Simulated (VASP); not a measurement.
Crystal: MgO.

```
CELL_PARAMETERS angstrom
0.00000 2.28201 2.28201
2.28201 0.00000 2.28201
2.28201 2.28201 0.00000
ATOMIC_POSITIONS crystal
Mg 0.00000 0.00000 0.00000
O 0.25000 0.25000 0.25000
```

Base run:

* Program: VASP 6.6.1
* Functional: LDA
* Potentials or basis: VASP PAW LDA potentials, release 64 (Mg_sv, O)
* Cutoff: 600 eV
* k mesh: 10 × 10 × 10
* Occupations: gaussian, width 0.01 eV
* Spin: no spin polarisation

Its results: band gap on the k mesh 3.56 eV, direct; pressure -3.5 GPa.

Task: The run is repeated on the same cell with these changes: potentials or basis from VASP PAW LDA potentials, release 64 (Mg_sv, O) to VASP PAW LDA potentials, release 64 (Mg, O); cutoff from 600 eV to 520 eV; further incar settings from ALGO = Normal; EDIFF = 1e-06; NBANDS = 15 to ALGO = Normal; EDIFF = 1e-06; NBANDS = 11; valence electrons from 16 to 8. What comes out?

Result: Band gap on the k mesh 3.55 eV, direct; pressure -4.7 GPa.

Caveats: the cutoff is under 1.25 times the usual one of these potentials, so pressure, stress and relaxed cells hold a basis-set (Pulay) error (some runs).


Refining the calculation:

A setting needs another look in one of the VASP runs behind these results (MgO, LDA, 10×10×10 mesh, Mg_sv). ENCUT = 600 eV leaves little margin over the default cutoff (ENMAX) of the Mg_sv potential. An incomplete basis shows most in the stress, where it acts as a false pressure (Pulay stress), and so also in a relaxed cell. The usual choice for stresses is about 1.3 times the largest ENMAX.

The run was repeated with this line in the INCAR, and nothing else changed:

```
ENCUT = 650
```

|  | first run | second run |
| --- | --- | --- |
| pressure (GPa) | -3.46 | -3.77 |
| gap on the k mesh (eV) | 3.56 | 3.56 |

With the change the pressure falls by 0.31 GPa. As far as this setting goes, the second run's values are the better ones. The other settings and the input cell are as before, and weren't tested.

Both runs used VASP 6.6.1, the later one in a build with local bug fixes that don't change this comparison. The second took 9 s on one core of an Intel Xeon 6975P-C, on a shared host.

Command line of the runs: `mpirun -np 1 vasp_std > vasp.out`
